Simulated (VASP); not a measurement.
Set up this calculation in VASP 6.6.1, as the native input.

```
Task                            : G0W0 quasiparticle levels
Functional                      : r2SCAN
Potentials or basis             : VASP PAW PBE potentials, release 64 (Pb_d_GW, S_GW)
Cutoff                          : 500 eV
k mesh                          : 4 × 4 × 2
Occupations                     : gaussian, width 0.01 eV
Spin                            : no spin polarisation
Dipole correction               : no
GW scheme                       : G0W0
GW iterations                   : 1
Cutoff of the response function : 80
Frequency points                : 48
Empty bands                     : 170
Further INCAR settings          : ALGO = EVGW0; EDIFF = 1e-08; NBANDS = 192
```

Crystal: PbS.

```xyz
4
Lattice="2.9547 -2.9689 0.2885 2.9547 2.9689 0.2885 -0.5836 0.0000 5.9262" Properties=species:S:1:pos:R:3 pbc="T T T"
Pb    3.9943    0.0000    4.8774
Pb    1.3315    0.0000    1.6258
S     1.0401    0.0000    4.5891
S     4.2857    0.0000    1.9141
```

One way to write it, as run:

POSCAR

```
PbS
1.0
    2.9546857060     -2.9689146782      0.2885111679
    2.9546857060      2.9689146782      0.2885111679
   -0.5835654437      0.0000000000      5.9261898233
Pb S
2 2
Direct
    0.7499848511      0.7499848511      0.7500022177
    0.2500151489      0.2500151489      0.2499977823
    0.2500793338      0.2500793338      0.7500269652
    0.7499206662      0.7499206662      0.2499730348
```

INCAR.step1

```
PREC     = Accurate       # precision mode
ENCUT    = 500            # plane-wave cutoff, eV
EDIFF    = 1E-8           # SCF threshold, eV
ISMEAR   = 0              # smearing method
SIGMA    = 0.01           # smearing width, eV
LREAL    = False          # projectors in reciprocal space
LASPH    = True           # aspherical terms in the spheres
NELM     = 60             # most SCF steps
ALGO     = Normal         # electronic algorithm
LWAVE    = True           # write WAVECAR
LCHARG   = False          # write CHGCAR
METAGGA  = R2SCAN         # meta-GGA
LMIXTAU  = True
```

INCAR.step2

```
PREC     = Accurate       # precision mode
ENCUT    = 500            # plane-wave cutoff, eV
EDIFF    = 1E-8           # SCF threshold, eV
ISMEAR   = 0              # smearing method
SIGMA    = 0.01           # smearing width, eV
LREAL    = False          # projectors in reciprocal space
LASPH    = True           # aspherical terms in the spheres
NELM     = 1              # most SCF steps
ALGO     = Exact          # electronic algorithm
LWAVE    = True           # write WAVECAR
LCHARG   = False          # write CHGCAR
METAGGA  = R2SCAN         # meta-GGA
LMIXTAU  = True         
NBANDS   = 192            # bands
LOPTICS  = True           # frequency-dependent dielectric function
ISTART   = 1
```

INCAR.step3

```
PREC     = Accurate       # precision mode
ENCUT    = 500            # plane-wave cutoff, eV
EDIFF    = 1E-8           # SCF threshold, eV
ISMEAR   = 0              # smearing method
SIGMA    = 0.01           # smearing width, eV
LREAL    = False          # projectors in reciprocal space
LASPH    = True           # aspherical terms in the spheres
ALGO     = EVGW0          # electronic algorithm
LWAVE    = False          # write WAVECAR
LCHARG   = False          # write CHGCAR
METAGGA  = R2SCAN         # meta-GGA
LMIXTAU  = True         
NELMGW   = 1            
NBANDS   = 192            # bands
ENCUTGW  = 80.0           # cutoff of the response function
NOMEGA   = 48             # frequency points
PRECFOCK = Fast         
ISTART   = 1            
NBANDSGW = 30
```

KPOINTS

```
regular mesh
0
Gamma
  4 4 2
```

Potentials or basis: VASP PAW PBE potentials, release 64 (Pb_d_GW, S_GW).

Run with:

```bash
$ cat potpaw_PBE.64/Pb_d_GW/POTCAR potpaw_PBE.64/S_GW/POTCAR > POTCAR
$ cp INCAR.step1 INCAR
$ mpirun -np 1 vasp_std > vasp.out
$ cp INCAR.step2 INCAR
$ mpirun -np 1 vasp_std > vasp.out
$ cp INCAR.step3 INCAR
$ mpirun -np 1 vasp_std > vasp.out
```

It gave:

- Quasiparticle gap: 1.33 eV
- Least direct quasiparticle gap: 1.33 eV
- Band gap of the starting levels on the mesh: 0.63 eV
- Least direct gap of the starting levels on the mesh: 0.63 eV

Caveat: the k points lie up to 0.53 Å⁻¹ apart; screening cutoff and mesh are small and nothing is extrapolated, so the quasiparticle values aren't converged; spin-orbit coupling is left out, which moves the levels of the heavy elements.

Wall time 26 min on 1 thread of Intel(R) Xeon(R) Platinum 8559C (Emerald Rapids), with other jobs on the host, peak memory 2.3 GiB.

Checking the settings:

The output of the VASP run above holds a warning:

```
Automatic setting of frequency mesh for GW failed. Frequency mesh
properly not suitable for determining QP energies. Consider
increasing number of kpoints.
```

The frequency grid, with NOMEGA = 48 and OMEGAMAX left to VASP, is too coarse for a Kohn–Sham gap of 0.63 eV. The warning speaks of k-points, but it appears when OMEGAMAX/NOMEGA is more than about half the Kohn–Sham gap, and a denser frequency grid ends it on the same k mesh.

The run was repeated with these lines in the INCAR, and nothing else changed:

```
NOMEGA = 112
OMEGAMAX = 30
```

The warning no longer appears. A third run, with NOMEGA = 208, tests whether that is enough.

|  | first run | second run | third run |
| --- | --- | --- | --- |
| quasiparticle gap (eV) | 1.33 | 0.72 | 0.70 |

The coarse grid made the gap 0.61 eV wider than the second run's. Refining further moves it by only 0.02 eV, so about 0.70 eV is the value to keep from these settings. The k mesh, the bands and the response cutoff are unchanged, so this says nothing about their convergence.

All runs used VASP 6.6.1, the later ones in a build with local bug fixes that don't change this comparison. The second took 31 min on one core of an Intel Xeon 6975P-C, on a shared host.
